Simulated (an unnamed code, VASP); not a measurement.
# SnGe in two plane-wave programs

Wanted: the spread between two codes on one cell, functional and k mesh. The cell is taken from a series of runs on this material, whose earlier steps may have relaxed, scaled, displaced or heated it; both programs get it as it stands.

Method: plane waves, with VASP 6.6.1 beside it; PBEsol, in the unnamed code.

### 1. Set-up

The cell holds 2 atoms: 1 Ge and 1 Sn. Its edges and angles: a = 4.214 Å, b = 4.214 Å, c = 25.300 Å, α = 90.0°, β = 90.0°, γ = 120.0°. Vacuum lies along c.

### 2. The unnamed code: zone-centre phonons, PBEsol, pair 1

The unnamed code runs on its PAW soft_1 files.

Second derivatives magnify differences that forces hide, and they need a tight electronic threshold.

input.yaml

```yaml
crystal:
  lattice:
    - [4.2135525034, 0.0, 0.0]
    - [-2.1067762517, 3.6490435081, 0.0]
    - [0.0, 0.0, 25.3]
  atoms:
    - { symbol: Ge, position: [0.3333333333, 0.6666666667, 0.4108620214] }
    - { symbol: Sn, position: [0.6666666667, 0.3333333333, 0.3796518126] }
  periodic: [true, true, false]
kpoints:
  mp_grid: { grid: [9, 9, 1] }
hamiltonian:
  xc: pbesol
  pseudopotentials: { kind: paw, paw: { folder: soft_1 }, xc_functional: pbe }
scf:
  occupations: { method: gaussian, width: 0.01 }
output:
  eigenvalues: true
phonons:
  method: dfpt
```

Launch:

```sh
$ dft run input.yaml --threads 4 --pin off --max-ram 16384MiB --backend cpu --events-out ev --progress --plain --runs-dir out
```

Numbers of over 12 decimals in the logs are rounded to 6 here.

Log:

```text
Engine: dft, aarch64-unknown-linux-gnu
Pseudopotentials: kind: paw
Pseudopotential: Ge, paw, valence charge 14, recommended cutoff 420 eV (normal), soft_1/Ge.paw
Pseudopotential: Sn, paw, valence charge 14, recommended cutoff 420 eV (normal), soft_1/Sn.paw
Functional definition: PBEsol
  exchange = pbesol_x
  correlation = pbesol_c
Crystal: 2 atoms, lattice volume = 388.999 Å³
Basis set: ecut = 420 eV, 7543 PW (Γ), exchange–correlation on 60×60×360 points (8 copies of the dense FFT grid, shifted against one another)
Bands: 18, of which v1, the nominal top of the filled ones, is band 14 counted from 1 (13 counted from 0)
Symmetry: 6 space group operations
k-points: 25 of 81 (irreducible under 2 space group operations, time reversal used)
Non-local potential: Ge, projectors of the file, l = 0: 2, l = 1: 2, l = 2: 3, l = 3: 1
Non-local potential: Sn, projectors of the file, l = 0: 2, l = 1: 2, l = 2: 2, l = 3: 1
PAW form: soft (Blöchl's): semilocal exchange-correlation on the pseudo side does not see the compensation charge
PAW frozen core: Ge, regenerated for the run's functional, and the local potential with it (the file was generated under x = pbe(κ = 0.804, μ = 0.219515), c = pbe(β = 0.066725))
PAW frozen core: Sn, regenerated for the run's functional, and the local potential with it (the file was generated under x = pbe(κ = 0.804, μ = 0.219515), c = pbe(β = 0.066725))
PAW one-centre angular grid: Ge, 590 points (default); XC on 64 Gauss nodes
PAW one-centre angular grid: Sn, 590 points (default); XC on 64 Gauss nodes
Initial density: superposition of atomic densities (neutral atoms: chi_scale 0, normalization atom)
Initial wavefunctions: pseudopotential atomic-orbital guess
Functional: x = pbesol(κ = 0.804, μ = 0.123457), c = pbesol(β = 0.046)
iter 1 solved again at ethr=3.05e-3 eV; its pass at ethr=3.10e-3 eV (dr2=8.54e-1 eV) is discarded
SCF iter   1: F=—  HF=-10202.394752 eV  |F-HF|=—  |Δ(HF+E_count)|=         —  Δρ=1.09e-2  dr2=8.65e-1  ethr=3.05e-3  ⟨swp⟩=1.0  Hψ=4043  notcnv=0
preconditioner: auto → Resta (q_TF=auto, 1.760 Å⁻¹)  ε∞=1.4  [insulator: Δε(μ)=0.538 eV  Ē_g=8.291 eV  σ=0.010 eV  W_gap=1.00  n_scr=32 (ndim 8)  ℏωp=5.3 eV  f_vac=0.779  D(μ)=0.00/eV (n_scr^D=0)  ε∞_Penn≈1.4  vacuum switching on, ρ_ref=5.0e-3 e/Å³]
SCF iter   2: F=—  HF=-10202.226610 eV  |F-HF|=—  |Δ(HF+E_count)|=   1.68e-1  Δρ=5.75e-3  dr2=4.24e-1  ethr=3.05e-3  ⟨swp⟩=4.6  Hψ=1122  notcnv=0
preconditioner: auto → LDOS  [insulator: Δε(μ)=0.024 eV  Ē_g=8.019 eV  σ=0.010 eV  W_gap=0.91  n_scr=32 (ndim 8)  ℏωp=5.3 eV  f_vac=0.786  D(μ)=1.28/eV (n_scr^D=6)  ε∞_Penn≈1.4  β→1.0]
SCF iter   3: F=—  HF=-10202.151950 eV  |F-HF|=—  |Δ(HF+E_count)|=   7.47e-2  Δρ=1.78e-3  dr2=1.21e-2  ethr=1.51e-3  ⟨swp⟩=4.3  Hψ=861  notcnv=0
SCF iter   4: F=—  HF=-10202.153255 eV  |F-HF|=—  |Δ(HF+E_count)|=   1.31e-3  Δρ=4.57e-4  dr2=1.58e-3  ethr=4.31e-5  ⟨swp⟩=4.6  Hψ=1211  notcnv=0
SCF iter   5: F=—  HF=-10202.153040 eV  |F-HF|=—  |Δ(HF+E_count)|=   2.15e-4  Δρ=1.58e-4  dr2=1.06e-4  ethr=5.65e-6  ⟨swp⟩=3.9  Hψ=1080  notcnv=0
SCF iter   6: F=—  HF=-10202.153073 eV  |F-HF|=—  |Δ(HF+E_count)|=   3.22e-5  Δρ=4.45e-5  dr2=8.74e-6  ethr=3.77e-7  ⟨swp⟩=3.5  Hψ=1129  notcnv=0
SCF iter   7: F=—  HF=-10202.153075 eV  |F-HF|=—  |Δ(HF+E_count)|=   2.23e-6  Δρ=1.00e-5  dr2=2.90e-7  ethr=3.12e-8  ⟨swp⟩=2.4  Hψ=850  notcnv=0
SCF iter   8: F=—  HF=-10202.153022 eV  |F-HF|=—  |Δ(HF+E_count)|=   5.24e-5  Δρ=3.45e-6  dr2=6.89e-8  ethr=1.03e-9  ⟨swp⟩=3.0  Hψ=974  notcnv=0
SCF iter   9: F=—  HF=-10202.153022 eV  |F-HF|=—  |Δ(HF+E_count)|=   4.62e-8  Δρ=9.14e-7  dr2=3.45e-9  ethr=2.46e-10  ⟨swp⟩=2.9  Hψ=992  notcnv=0
SCF iter  10: F=—  HF=-10202.153022 eV  |F-HF|=—  |Δ(HF+E_count)|=   3.76e-9  Δρ=2.19e-7  dr2=2.72e-10  ethr=1.23e-11  ⟨swp⟩=2.9  Hψ=900  notcnv=0
SCF iter  11: F=—  HF=-10202.153022 eV  |F-HF|=—  |Δ(HF+E_count)|=  7.04e-10  Δρ=6.04e-8  dr2=7.31e-11  ethr=1.00e-12  ⟨swp⟩=3.6  Hψ=955  notcnv=0
SCF iter  12: F=-10202.153022 eV  HF=-10202.153022 eV  |F-HF|=9.82e-11  |Δ(HF+E_count)|=  1.82e-10  Δρ=2.15e-8  dr2=6.88e-12  ethr=1.00e-12  ⟨swp⟩=9.8  Hψ=2992  notcnv=0
SCF 1 converged in 12 iterations: F = -10202.153022 eV  dr2 = 6.88e-12
  greatest PAW one-centre occupation: 0.998 electrons in one spin orbital (limit 2), on the Ge atom at site 0 (counted from 0), in its partial waves of l = 2
DFPT response loops at Γ: preconditioner auto → none (the input reference at scf.mixing.eps_inf says where Resta's filter doesn't serve); β = 0.50; Broyden in place of MSR1
SCF converged after 12 iterations
Free energy (F): -10202.153022 eV
Harris-Foulkes:  -10202.153022 eV  (|F-HF|=9.82e-11)
Internal energy: -10202.153022 eV  (E = F + TS)
E sigma→0 (E₀):  -10202.153022 eV
Fermi energy:    -4.399671 eV
--- Per-component energies (eV) ---
  E_band       = -612.559085
  E_kinetic    = 260.471396
  E_local      = -29205.505187  (includes V_loc(G=0)·N_el)
  E_nonlocal   = 364.519643
  E_hartree    = 14361.659730
  E_xc         = -194.931261
  E_vxc        = -144.238554  (∫ρ·V_xc dr)
  E_paw        = -6265.977629  (= ΣΔE_a)
  E_vpaw       = -611.126080  (= ΣTr[D̂ρ^β])
  E_aug_tail   = 0.000314  (compensation charges beyond the density's cutoff)
  E_ewald      = 10476.407194
  E_core_change = 1.202777  (= ΣΔE_core)
  E_smearing   = -0.000000  (= −TS)
  E_closure    = 0.000000  (closes the sum)
  Σ components = -10202.153022   (vs F -10202.153022, Δ=0.00e0)
--- Band table (eV; the first three rows and the last of 25) ---
  k-point 0: bands = [... 10 lower, -14.9590, -7.7763, -4.5044, -4.5044, -3.5437, -2.2443, -0.5134, -0.5134]
  k-point 1: bands = [... 10 lower, -14.8305, -7.8466, -5.6806, -4.7758, -2.5527, -2.1266, -0.6344, -0.0650]
  k-point 2: bands = [... 10 lower, -14.4512, -8.5344, -6.3724, -5.3072, -2.4905, -2.1010, -0.0896, 0.3441]
  k-point 24: bands = [... 10 lower, -13.5006, -10.2560, -6.9423, -5.6926, -3.1043, -0.2397 (-0.2397°), -0.1006, 0.6322]
  ° read free of the cell's end (the report's vacuum.weakly_bound_levels)
--- Phonons (Γ-DFPT): 4 representative perturbations + reference, on 25 of 81 k-points (Σ response iterations 13) ---
  k mesh reduced under 2 symmetry operations, with k and −k counted as one. Each operation leaves every solved perturbation unchanged. A smaller set is not used because it would not reduce the number of displacements times k-points to solve
  ASR residual: 7.419e-5 → 0.000e0 eV/Å²; symmetrization residual: 1.526e-5 eV/Å²
  ASR residual per site (eV/Å²): 1.93e-5 7.42e-5
  Γ frequencies (cm⁻¹): 0.00 0.00 0.00 148.08 248.50 248.50
  non-analytic LO–TO correction: not included (Born effective charges unavailable; polar crystals: no LO–TO splitting at Γ)
```

Run time: 25 s. Hardware: 4 threads of Arm Neoverse V1, shared host; peak memory 1.2 GiB.

(Continued in part 2 of 3.)

[Lines on the potential files, build, host, timing and source positions are cut from VASP's logs without a mark.]

[Logs are printed without paths, hosts, clocks, repeated set-up lines and the standing remarks that a program may print on its own settings, such as how far it seeks lower states.]

[Hosts, paths, dates, database ids (printed as entryN), source tags and the programs' standing remarks are cut or masked in the printed files.]

[VASP runs that did not converge can be left out without a line of their own.]
